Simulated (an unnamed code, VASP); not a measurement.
# SnSe2 in two plane-wave programs, part 2 of 2

Wanted: the spread between two codes on one cell, functional and k mesh. The cell is taken from a series of runs on this material, whose earlier steps may have relaxed, scaled, displaced or heated it; both programs get it as it stands.

VASP 6.6.1 and the unnamed code.

So far: The starting structure; the unnamed code: zone-centre phonons, PBE.

### Step 3. VASP: zone-centre phonons, PBE

Level of this step: PBE; plane waves and PAW (Sn_d, Se) (VASP).

The same cell, functional, mesh and smearing now go to VASP, with its own data sets.

Lines of VASP's logs that name or quote its potential files are left out.

INCAR reads:

```
SYSTEM = SnSe2
PREC = Accurate
ENCUT = 500
EDIFF = 1E-08
NELM = 120
ISMEAR = 0
SIGMA = 0.1
LREAL = .FALSE.
ALGO = Normal
GGA = PE
NBANDS = 19
LORBIT = 11
LWAVE = .FALSE.
LCHARG = .FALSE.
ISIF = 2
LDIPOL = .TRUE.
IDIPOL = 3
DIPOL = 0.5 0.5 0.328
LVHAR = .TRUE.
IBRION = 8
LASPH = .TRUE.
GGA_COMPAT = .FALSE.
NELMDL = -8
KPAR = 2
```

POSCAR reads:

```
SnSe2
1.0
    3.9839046356      0.0000000000      0.0000000000
   -1.9919523178      3.4501626207      0.0000000000
    0.0000000000      0.0000000000     30.4600000000
Sn Se
1 2
Direct
    0.3333333333      0.6666666667      0.3282994091
    0.6666666667      0.3333333333      0.3844619528
    0.6666666667      0.3333333333      0.2721368654
```

KPOINTS reads:

```
Automatic mesh
0
Gamma
12 12 1
0 0 0
```

Potentials, in the order of the species: Sn_d and Se (PBE family, release 64).

Run with:

```bash
$ mpirun -np 2 vasp_std
```

Numbers of over 12 decimals in the logs are rounded to 6 here.

Output:

```text
[banner, memory and clock lines left out]
running    2 mpi-ranks, on    1 nodes
 distrk:  each k-point on    1 cores,    2 groups
 distr:  one band on    1 cores,    1 groups

 POSCAR found type information on POSCAR SnSe
 POSCAR found :  2 types and       3 ions
 LDA part: xc-table for (Slater+PW92), standard interpolation
 POSCAR, INCAR and KPOINTS ok, starting setup
 FFT: planning ... GRIDC
 FFT: planning ... GRID_SOFT
 FFT: planning ... GRID
 WAVECAR not read
 entering main loop
       N       E                     dE             d eps       ncg     rms          rms(c)
DAV:   1     0.171650830105E+03    0.17165E+03   -0.10051E+04   874   0.971E+02
DAV:   2     0.992886382613E+01   -0.16172E+03   -0.15915E+03   992   0.209E+02
DAV:   3    -0.107179981927E+02   -0.20647E+02   -0.20482E+02   892   0.839E+01
DAV:   4    -0.113083675733E+02   -0.59037E+00   -0.58888E+00   923   0.177E+01
DAV:   5    -0.113202249493E+02   -0.11857E-01   -0.11856E-01  1039   0.269E+00
DAV:   6    -0.113205327735E+02   -0.30782E-03   -0.30782E-03   952   0.359E-01
DAV:   7    -0.113205394255E+02   -0.66520E-05   -0.66516E-05  1058   0.447E-02
DAV:   8    -0.113205395376E+02   -0.11210E-06   -0.11177E-06   965   0.583E-03    0.409E+00
DAV:   9    -0.109369770319E+02    0.38356E+00   -0.97081E-01   979   0.832E+00    0.261E+00
DAV:  10    -0.109247116266E+02    0.12265E-01   -0.21466E-01   794   0.245E+00    0.725E-01
DAV:  11    -0.109230052938E+02    0.17063E-02   -0.20460E-02   805   0.124E+00    0.299E-01
DAV:  12    -0.109236072753E+02   -0.60198E-03   -0.28652E-03   776   0.378E-01    0.939E-02
DAV:  13    -0.109236283286E+02   -0.21053E-04   -0.17621E-04  1037   0.932E-02    0.408E-02
DAV:  14    -0.109237412058E+02   -0.11288E-03   -0.87577E-05   773   0.532E-02    0.121E-02
[...]
DAV:  19    -0.109238348795E+02   -0.13569E-04   -0.70627E-07   873   0.191E-03    0.568E-04
DAV:  20    -0.109238418398E+02   -0.69603E-05   -0.40093E-07   760   0.166E-03    0.476E-04
DAV:  21    -0.109238430956E+02   -0.12558E-05   -0.29602E-08   794   0.543E-04    0.176E-04
DAV:  22    -0.109238438065E+02   -0.71090E-06   -0.13175E-08   726   0.322E-04    0.119E-04
DAV:  23    -0.109238441095E+02   -0.30296E-06   -0.51321E-09   759   0.281E-04    0.842E-05
DAV:  24    -0.109238441505E+02   -0.40999E-07    0.16489E-09   710   0.995E-05    0.305E-05
DAV:  25    -0.109238441788E+02   -0.28328E-07    0.16678E-09   686   0.696E-05    0.172E-05
DAV:  26    -0.109238441872E+02   -0.84337E-08    0.19897E-09   585   0.366E-05
   1 F= -.10923844E+02 E0= -.10921494E+02  d E =-.470090E-02
 Linear response reoptimize wavefunctions to high precision
DAV:   1    -0.109238441940E+02   -0.67766E-08    0.20000E-09   727   0.243E-05
DAV:   2    -0.109238441939E+02    0.83674E-10    0.20392E-09   507   0.913E-06
DAV:   3    -0.109238441940E+02   -0.52751E-10    0.20417E-09   469   0.558E-06
 Linear response DOF=           4
 Linear response progress:
  Degree of freedom:   1/  4
       N       E                     dE             d eps       ncg     rms          rms(c)
RMM:   1    -0.209681754599E+00   -0.20968E+00    0.59448E-01  3308   0.127E+01
RMM:   2    -0.214701721628E+00   -0.50200E-02   -0.14754E-02  4971   0.883E-01    0.732E-02
RMM:   3    -0.214522127160E+00    0.17959E-03   -0.14016E-03  5350   0.250E-01    0.371E-02
RMM:   4    -0.214230638811E+00    0.29149E-03   -0.13709E-04  5504   0.837E-02    0.198E-02
RMM:   5    -0.214051289491E+00    0.17935E-03   -0.25143E-05  5308   0.357E-02    0.540E-03
RMM:   6    -0.214039137168E+00    0.12152E-04   -0.36123E-06  5874   0.143E-02    0.235E-03
RMM:   7    -0.214050330243E+00   -0.11193E-04   -0.63933E-07  5745   0.594E-03    0.453E-04
RMM:   8    -0.214049945797E+00    0.38445E-06    0.10087E-07  6095   0.247E-03    0.262E-04
RMM:   9    -0.214051819599E+00   -0.18738E-05    0.32390E-07  5829   0.109E-03    0.800E-05
RMM:  10    -0.214052514250E+00   -0.69465E-06    0.75789E-08  6251   0.509E-04    0.351E-05
RMM:  11    -0.214052724107E+00   -0.20986E-06    0.11689E-07  6154   0.240E-04    0.173E-05
RMM:  12    -0.214052787708E+00   -0.63602E-07    0.33250E-08  6277   0.116E-04    0.637E-06
RMM:  13    -0.214052843265E+00   -0.55557E-07    0.28053E-08  5954   0.592E-05    0.141E-06
RMM:  14    -0.214052832201E+00    0.11064E-07    0.15436E-08  6104   0.312E-05    0.122E-06
RMM:  15    -0.214052837688E+00   -0.54871E-08    0.10449E-08  4816   0.168E-05    0.352E-07
 first order change of Fermi-energy  -0.13098E-04
 force on displaced ion       1 direction 1 :  -3.058  -0.000   0.000
 Linear response progress:
  Degree of freedom:   2/  4
       N       E                     dE             d eps       ncg     rms          rms(c)
RMM:   1    -0.257342461455E+00   -0.25734E+00    0.10619E+00   974   0.136E+01
RMM:   2    -0.264571652224E+00   -0.72292E-02   -0.33354E-02  1392   0.124E+00    0.565E-01
RMM:   3    -0.249016112671E+00    0.15556E-01   -0.68984E-02  1477   0.827E-01    0.586E-01
RMM:   4    -0.229753925496E+00    0.19262E-01   -0.10714E-02  1414   0.386E-01    0.124E-01
RMM:   5    -0.228218539799E+00    0.15354E-02   -0.41578E-03  1420   0.250E-01    0.517E-02
RMM:   6    -0.228281001172E+00   -0.62461E-04   -0.39622E-04  1470   0.721E-02    0.421E-02
RMM:   7    -0.228110729974E+00    0.17027E-03   -0.12727E-04  1310   0.472E-02    0.142E-02
RMM:   8    -0.228107939341E+00    0.27906E-05   -0.20539E-05  1470   0.196E-02    0.439E-03
RMM:   9    -0.228156041201E+00   -0.48102E-04   -0.68218E-06  1351   0.105E-02    0.222E-03
RMM:  10    -0.228171100126E+00   -0.15059E-04   -0.68901E-06  1406   0.534E-03    0.105E-03
RMM:  11    -0.228190317382E+00   -0.19217E-04   -0.32348E-06  1395   0.412E-03    0.853E-04
RMM:  12    -0.228193367185E+00   -0.30498E-05   -0.72457E-07  1484   0.194E-03    0.571E-04
RMM:  13    -0.228195819266E+00   -0.24521E-05    0.20780E-07  1416   0.165E-03    0.260E-04
RMM:  14    -0.228195387757E+00    0.43151E-06   -0.40338E-07  1518   0.652E-04    0.180E-04
RMM:  15    -0.228194250516E+00    0.11372E-05   -0.33204E-07  1447   0.630E-04    0.894E-05
RMM:  16    -0.228193338076E+00    0.91244E-06   -0.14931E-07  1517   0.179E-04    0.280E-05
RMM:  17    -0.228192132442E+00    0.12056E-05   -0.26120E-08  1421   0.173E-04    0.228E-05
RMM:  18    -0.228191746024E+00    0.38642E-06    0.89160E-11  1464   0.737E-05    0.230E-05
RMM:  19    -0.228191628244E+00    0.11778E-06    0.73998E-09  1476   0.357E-05    0.796E-06
RMM:  20    -0.228191629529E+00   -0.12847E-08   -0.11880E-08  1476   0.155E-05    0.114E-06
 first order change of Fermi-energy   0.35322E+00
 force on displaced ion       1 direction 3 :   0.000   0.000  -5.765
 Linear response progress:
  Degree of freedom:   3/  4
       N       E                     dE             d eps       ncg     rms          rms(c)
RMM:   1    -0.794597242156E-01   -0.79460E-01    0.63921E-02  6447   0.130E+00
RMM:   2    -0.794778166873E-01   -0.18092E-04   -0.22768E-03  4782   0.244E-01    0.102E-01
RMM:   3    -0.796718543805E-01   -0.19404E-03   -0.18961E-04  5302   0.746E-02    0.511E-02
RMM:   4    -0.800107033143E-01   -0.33885E-03   -0.77124E-05  5316   0.489E-02    0.796E-03
RMM:   5    -0.800355486479E-01   -0.24845E-04   -0.66655E-06  5636   0.171E-02    0.269E-03
RMM:   6    -0.800382182272E-01   -0.26696E-05   -0.53868E-07  5869   0.378E-03    0.145E-03
RMM:   7    -0.800453126314E-01   -0.70944E-05   -0.23453E-08  5564   0.159E-03    0.306E-04
RMM:   8    -0.800476496409E-01   -0.23370E-05    0.11513E-07  5923   0.499E-04    0.966E-05
RMM:   9    -0.800474863442E-01    0.16330E-06    0.16356E-07  5940   0.175E-04    0.375E-05
RMM:  10    -0.800474543651E-01    0.31979E-07   -0.24527E-08  6047   0.656E-05    0.158E-05
RMM:  11    -0.800476095283E-01   -0.15516E-06   -0.79176E-08  6123   0.276E-05    0.728E-06
RMM:  12    -0.800476441353E-01   -0.34607E-07    0.20138E-08  5570   0.134E-05    0.215E-06
RMM:  13    -0.800476400912E-01    0.40441E-08    0.31740E-09  5679   0.407E-06    0.856E-07
 first order change of Fermi-energy  -0.14815E-04
 force on displaced ion       2 direction 1 :   0.713  -0.000  -0.000
 Linear response progress:
  Degree of freedom:   4/  4
       N       E                     dE             d eps       ncg     rms          rms(c)
RMM:   1    -0.124951660331E+00   -0.12495E+00    0.12154E-02  1710   0.156E+00
RMM:   2    -0.107509699953E+00    0.17442E-01   -0.94445E-03  1413   0.485E-01    0.206E-01
RMM:   3    -0.106299548163E+00    0.12102E-02   -0.82877E-03  1352   0.301E-01    0.193E-01
RMM:   4    -0.104222198892E+00    0.20773E-02   -0.12136E-03  1297   0.137E-01    0.423E-02
RMM:   5    -0.104229286130E+00   -0.70872E-05   -0.15907E-04  1422   0.553E-02    0.183E-02
RMM:   6    -0.104332989320E+00   -0.10370E-03   -0.18983E-05  1426   0.197E-02    0.944E-03
RMM:   7    -0.104430034974E+00   -0.97046E-04   -0.66846E-06  1384   0.103E-02    0.243E-03
RMM:   8    -0.104474794083E+00   -0.44759E-04   -0.12830E-06  1386   0.421E-03    0.114E-03
RMM:   9    -0.104512837957E+00   -0.38044E-04   -0.12835E-06  1323   0.289E-03    0.602E-04
RMM:  10    -0.104536002764E+00   -0.23165E-04   -0.12029E-06  1351   0.234E-03    0.408E-04
RMM:  11    -0.104541652063E+00   -0.56493E-05    0.30312E-08  1506   0.962E-04    0.179E-04
RMM:  12    -0.104543576857E+00   -0.19248E-05    0.45323E-07  1340   0.933E-04    0.937E-05
RMM:  13    -0.104543364641E+00    0.21222E-06    0.21213E-08  1520   0.400E-04    0.615E-05
RMM:  14    -0.104542394694E+00    0.96995E-06   -0.12674E-06  1409   0.326E-04    0.294E-05
RMM:  15    -0.104541258641E+00    0.11361E-05    0.34926E-07  1493   0.165E-04    0.162E-05
RMM:  16    -0.104540616504E+00    0.64214E-06   -0.16585E-07  1419   0.850E-05    0.833E-06
RMM:  17    -0.104540300546E+00    0.31596E-06    0.58224E-08  1440   0.470E-05    0.435E-06
RMM:  18    -0.104540157919E+00    0.14263E-06   -0.42774E-08  1421   0.270E-05    0.238E-06
RMM:  19    -0.104540150778E+00    0.71413E-08    0.20397E-10  1419   0.118E-05    0.152E-06
 first order change of Fermi-energy  -0.29324E+00
 force on displaced ion       2 direction 3 :  -0.000  -0.000  -9.216
 Linear response finished
```

OUTCAR, selected parts (step 3):

```text
ion  position               nearest neighbor table
   1  0.333  0.667  0.328-   3 2.87   2 2.87   3 2.87   2 2.87   3 2.87   2 2.87
   2  0.667  0.333  0.384-   1 2.87   1 2.87   1 2.87
   3  0.667  0.333  0.272-   1 2.87   1 2.87   1 2.87

  LATTYP: Found a hexagonal cell.
 ALAT       =     3.9839046356
 C/A-ratio  =     7.6457653448

 Subroutine GETGRP returns: Found 12 space group operations
 (whereof  6 operations were pure point group operations)

The static configuration has the point symmetry C_3v.
 The point group associated with its full space group is D_3h.

 Found     19 irreducible k-points:

   k-points           NKPTS =     19   k-points in BZ     NKDIM =     19   number of bands    NBANDS=     19

   dimension x,y,z NGX =    30 NGY =   30 NGZ =  224
   dimension x,y,z NGXF=    60 NGYF=   60 NGZF=  448

   ENCUT  =  500.0 eV  36.75 Ry    6.06 a.u.   7.26  7.26 55.54*2*pi/ulx,y,z

   NELECT =      26.0000    total number of electrons

 k-points in reciprocal lattice and weights: Automatic mesh
   0.00000000  0.00000000  0.00000000       0.007
   0.08333333  0.00000000  0.00000000       0.042
   0.16666667  0.00000000  0.00000000       0.042
   0.25000000  0.00000000  0.00000000       0.042
   0.33333333  0.00000000  0.00000000       0.042
   0.41666667  0.00000000  0.00000000       0.042
   0.50000000  0.00000000  0.00000000       0.021
   0.08333333  0.08333333  0.00000000       0.042
   0.16666667  0.08333333  0.00000000       0.083
[...]
0.33333333  0.25000000  0.00000000       0.083
   0.33333333  0.33333333  0.00000000       0.014

 dipolmoment           0.000000      0.000000     -0.000000 electrons x Angstroem

 average (electrostatic) potential at core
       1-111.2633       2 -61.6695       3 -61.6695

  Total       -3.0183791     -3.0183791      0.0247219      0.0000000      0.0000000      0.0000000
  in kB      -11.5506377    -11.5506377      0.0946051      0.0000000      0.0000000      0.0000000
  external PRESSURE =      -7.6688901 kB  Pullay stress =       0.0000000 kB

  energy-cutoff  :      500.00
  volume of cell :      418.68
      direct lattice vectors                 reciprocal lattice vectors
     3.983904636  0.000000000  0.000000000     0.251010024  0.144920705  0.000000000
    -1.991952318  3.450162621  0.000000000     0.000000000  0.289841410  0.000000000
     0.000000000  0.000000000 30.460000000     0.000000000  0.000000000  0.032829941

 POSITION                                       TOTAL-FORCE (eV/Angst)
 -----------------------------------------------------------------------------------
     -0.00000      2.30011     10.00000        -0.000000      0.000000     -0.000000
      1.99195      1.15005     11.71071         0.000000     -0.000000      0.010774
      1.99195      1.15005      8.28929         0.000000      0.000000     -0.010774
 -----------------------------------------------------------------------------------
    total drift:                                0.000000      0.000000      0.000068

 Eigenvectors and eigenvalues of the dynamical matrix
 ----------------------------------------------------

   1 f  =    6.098347 THz    38.317044 2PiTHz  203.418959 cm-1    25.220725 meV
             X         Y         Z           dx          dy          dz
     -0.000000  2.300108 10.000000     0.000000    0.000000   -0.593274
      1.991952  1.150054 11.710711    -0.000000   -0.000000    0.569221
      1.991952  1.150054  8.289289    -0.000000   -0.000000    0.569221

   2 f  =    5.797612 THz    36.427472 2PiTHz  193.387526 cm-1    23.976987 meV
             X         Y         Z           dx          dy          dz
     -0.000000  2.300108 10.000000     0.000000    0.000000    0.000000
      1.991952  1.150054 11.710711    -0.000000    0.000000    0.707107
      1.991952  1.150054  8.289289    -0.000000   -0.000000   -0.707107

   3 f  =    3.335417 THz    20.957041 2PiTHz  111.257523 cm-1    13.794169 meV
             X         Y         Z           dx          dy          dz
     -0.000000  2.300108 10.000000     0.000000   -0.752302    0.000000
      1.991952  1.150054 11.710711    -0.000000    0.465855    0.000000
      1.991952  1.150054  8.289289    -0.000000    0.465855    0.000000

   4 f  =    3.335417 THz    20.957041 2PiTHz  111.257523 cm-1    13.794169 meV
             X         Y         Z           dx          dy          dz
     -0.000000  2.300108 10.000000    -0.752302   -0.000000   -0.000000
      1.991952  1.150054 11.710711     0.465855    0.000000    0.000000
      1.991952  1.150054  8.289289     0.465855    0.000000   -0.000000

   5 f/i=    0.016539 THz     0.103921 2PiTHz    0.551698 cm-1     0.068402 meV
             X         Y         Z           dx          dy          dz
     -0.000000  2.300108 10.000000     0.291859   -0.590643   -0.000000
      1.991952  1.150054 11.710711     0.235659   -0.476911   -0.000000
      1.991952  1.150054  8.289289     0.235659   -0.476911   -0.000000

   6 f/i=    0.016539 THz     0.103921 2PiTHz    0.551698 cm-1     0.068402 meV
             X         Y         Z           dx          dy          dz
     -0.000000  2.300108 10.000000    -0.590643   -0.291859   -0.000000
      1.991952  1.150054 11.710711    -0.476911   -0.235659   -0.000000
      1.991952  1.150054  8.289289    -0.476911   -0.235659   -0.000000

   7 f/i=    1.372604 THz     8.624323 2PiTHz   45.785132 cm-1     5.676630 meV
             X         Y         Z           dx          dy          dz
     -0.000000  2.300108 10.000000     0.000000   -0.000000    0.805001
      1.991952  1.150054 11.710711     0.000000   -0.000000    0.419508
      1.991952  1.150054  8.289289     0.000000   -0.000000    0.419508

   8 f/i=    3.040200 THz    19.102142 2PiTHz  101.410169 cm-1    12.573253 meV
             X         Y         Z           dx          dy          dz
     -0.000000  2.300108 10.000000    -0.000000    0.000000   -0.000000
      1.991952  1.150054 11.710711    -0.707107   -0.000008    0.000000
      1.991952  1.150054  8.289289     0.707107    0.000008    0.000000

   9 f/i=    3.040200 THz    19.102142 2PiTHz  101.410169 cm-1    12.573253 meV
             X         Y         Z           dx          dy          dz
     -0.000000  2.300108 10.000000     0.000000   -0.000000   -0.000000
      1.991952  1.150054 11.710711    -0.000008    0.707107   -0.000000
      1.991952  1.150054  8.289289     0.000008   -0.707107    0.000000

 ELASTIC MODULI CONTR FROM IONIC RELAXATION (kBar)
 Direction    XX          YY          ZZ          XY          YZ          ZX
 --------------------------------------------------------------------------------
 XX         -19.5351    -18.3713    -80.5640      0.0000     -0.0000     -0.0000
 YY         -18.3713    -19.5351    -80.5640      0.0000     -0.0000     -0.0000
 ZZ         -80.5640    -80.5640   -342.4519      0.0000     -0.0000     -0.0000
 XY           0.0000      0.0000      0.0000     -0.5819      0.0000     -0.0000
 YZ          -0.0000     -0.0000     -0.0000      0.0000      0.0000     -0.0000
 ZX          -0.0000     -0.0000     -0.0000     -0.0000     -0.0000     -0.0000
 --------------------------------------------------------------------------------

 vacuum level on the upper side and lower side of the slab         1.928         1.928
```

The gap is under twice the smearing width, so the edge states are partly filled and the run can't tell a small gap from a semimetal.

### Step 4. Side by side

Known differences besides the potentials themselves: the unnamed code cuts the interaction across the vacuum, VASP repeats the sheet with a dipole correction (LDIPOL); the data sets hold 46 valence electrons in the unnamed code (on its PAW soft_1 files) and 26 in VASP; the cutoff is 420 eV in the unnamed code and 500 eV in VASP. Total energies have different zeros and are not compared.

The two programs side by side:

```
                              quantity  unnamed  VASP  difference
frequency 3 of the sorted lists (cm⁻¹)     0.0  -45.8       +45.8
```

That frequency is where the two lists differ most. Here are all the zone-centre modes by rising frequency (cm⁻¹; imaginary ones negative). Three are rigid translations and should lie at zero:

```
program                                                          modes
 unnamed     -101.5, -101.5, 0.0, 0.0, 0.0, 111.4, 111.4, 193.2, 207.6
   VASP  -101.4, -101.4, -45.8, -0.6, -0.6, 111.3, 111.3, 193.4, 203.4
```

Not compared: the zone-centre modes one by one (VASP has an acoustic mode far from zero). Where the cell holds vacuum, a pressure given here is an average over it and none of the material.

### Step 5. What came out

| Item | Value |
| --- | --- |
| difference in frequency 3 of the sorted lists (zone-centre phonons, PBE) | 46 cm⁻¹ |

What this shows: The difference in frequency 3 of the sorted lists is 46 cm⁻¹ (zone-centre phonons, PBE). The data sets hold unlike numbers of valence electrons (46 in the unnamed code and 26 in VASP), so part of the differences may come from the potentials. What causes the difference of the zone-centre phonons, PBE pair stays open here. How closely two codes agree says nothing of how well the functional describes the real material.

### Going back: the dipole correction in a response run

The input of VASP's phonon run in step 3 combines linear response (IBRION = 8) with the dipole correction (LDIPOL). VASP doesn't warn of that, but in this version the combination can spoil the modes that move atoms along the normal. The modes show it: a free slab can be moved in any direction at no cost, so three of them must be zero, yet only two lie within 10 cm⁻¹ of zero.

The rerun leaves the dipole correction out. Changes to INCAR:

```diff
-LDIPOL = .TRUE.
-IDIPOL = 3
-DIPOL = 0.5 0.5 0.328
-LVHAR = .TRUE.
-KPAR = 2
+KPAR = 8
```

KPAR shares the k points among the ranks. Before and after:

| run | LDIPOL |
| --- | --- |
| first run | on |
| rerun | off |
| finite displacements | on |

The modes in cm⁻¹, with imaginary ones negative and each column sorted, so that a row need not be the same vibration throughout:

| no. | first run | rerun | finite displacements | unnamed code, unchanged |
| --- | --- | --- | --- | --- |
| 1 | -101.4 | -101.4 | -101.6 | -101.5 |
| 2 | -101.4 | -101.4 | -101.6 | -101.5 |
| 3 | -45.8 | -0.6 | -0.5 | 0.0 |
| 4 | -0.6 | -0.6 | -0.5 | 0.0 |
| 5 | -0.6 | -0.1 | -0.1 | 0.0 |
| 6 | 111.3 | 111.3 | 111.3 | 111.4 |
| 7 | 111.3 | 111.3 | 111.3 | 111.4 |
| 8 | 193.4 | 193.2 | 193.1 | 193.2 |
| 9 | 203.4 | 207.9 | 208.1 | 207.6 |

Finite displacements (IBRION = 6) are an independent check, and do work with the dipole correction. Row by row, the rerun and that check differ by at most 0.2 cm⁻¹. The first run was on 2 MPI ranks of Intel Xeon Platinum 8488C (Sapphire Rapids), shared host. The new runs used another build of VASP 6.6.1, on 8 MPI ranks of AMD EPYC (Zen 4) in a virtual machine, shared host.

Row by row, the first run and the rerun differ most at no. 3 (-45.8 against -0.6 cm⁻¹). Row by row, the rerun and the unnamed code differ by at most 0.6 cm⁻¹. The new values replace the first ones. The other numbers above are still those of the first settings.

[Lines on the potential files, build, host, timing and source positions are cut from VASP's logs without a mark.]

[Logs are printed without paths, hosts, clocks, repeated set-up lines and the standing remarks that a program may print on its own settings, such as how far it seeks lower states.]

[Hosts, paths, dates, database ids (printed as entryN), source tags and the programs' standing remarks are cut or masked in the printed files.]

[VASP runs that did not converge can be left out without a line of their own.]
